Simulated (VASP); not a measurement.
Here is a VASP 6.6.1 calculation.

File INCAR:

```
SYSTEM = Os
ALGO = Fast ; DIPOL = 0.5 0.5 0.500
EDIFF = 1E-6 ; ENCUT = 520
GGA = PE ; IDIPOL = 3
ISIF = 2 ; ISMEAR = 0
LASPH = .TRUE. ; LCHARG = .TRUE.
LDIPOL = .TRUE. ; LELF = .TRUE.
LREAL = .FALSE. ; LVACPOTAV = .TRUE.
LVHAR = .TRUE. ; LWAVE = .FALSE.
NELM = 60 ; PREC = Accurate
SIGMA = 0.05
```

The input KPOINTS:

```
k-points
0
G
  11 11 1
  0 0 0
```

The input POSCAR:

```
Os
1.0
    2.7340999755      0.0000000000      0.0000000000
   -1.3670499877      2.3678000353      0.0000000000
    0.0000000000      0.0000000000     23.6394000000
Os
5
Direct
    0.3333333333      0.6666666666      0.3172669357
    0.6666666667      0.3333333334      0.4086334679
    0.3333333333      0.6666666666      0.5000000000
    0.6666666667      0.3333333334      0.5913665321
    0.3333333333      0.6666666666      0.6827330643
```

Potentials or basis: VASP PAW PBE potentials, recommended.

The run is started by

```console
$ cat potpaw_PBE.64/Os/POTCAR > POTCAR
$ mpirun -np 1 vasp_std > vasp.out
```

**Question.** Predict the largest force.

**Answer.** 1.034 eV/Å.

**Question.** What does it give for the pressure?

**Answer.** -1.9 GPa.

Stress tensor (GPa, compression positive):
```
-2.44  0.00  0.00
 0.00 -2.44  0.00
 0.00  0.00 -0.92
```

Spin-orbit coupling is left out, which matters for the levels of Os.

Time and hardware: the VASP run behind this took 1.9 min on one MPI rank of Intel Xeon Platinum 8559C (Emerald Rapids). The host was shared, so the time is rough.

Follow-up:

The output of the VASP run above holds a warning:

```
Your highest band is occupied at some k-points! Unless you are
performing a calculation for an insulator or semiconductor, without
unoccupied bands, you have included TOO FEW BANDS!! Please increase
the parameter NBANDS in file INCAR to ensure that the highest band
is unoccupied at all k-points. It is always recommended to include
a few unoccupied bands to accelerate the convergence of
molecular-dynamics runs (even for insulators or semiconductors),
since the presence of unoccupied bands improves wavefunction
prediction and helps to suppress 'band-crossings'.
```

With 24 bands the highest one wasn't always empty. A run without an empty band can't tell whether further states should be occupied, and if they should, its results are off.

So the calculation was run again with this line in the INCAR, and nothing else changed:

```
NBANDS = 34
```

The warning no longer appears.

|  | first run | second run |
| --- | --- | --- |
| pressure (GPa) | -1.93 | -1.93 |
| largest force on an atom (eV/Å) | 1.034 | 1.041 |

Here the values hardly move, which could only be known by checking.

Both runs used VASP 6.6.1, the later one in a build with local bug fixes. The second took 77 s on one core of an Intel Xeon 6975P-C, on a shared host.
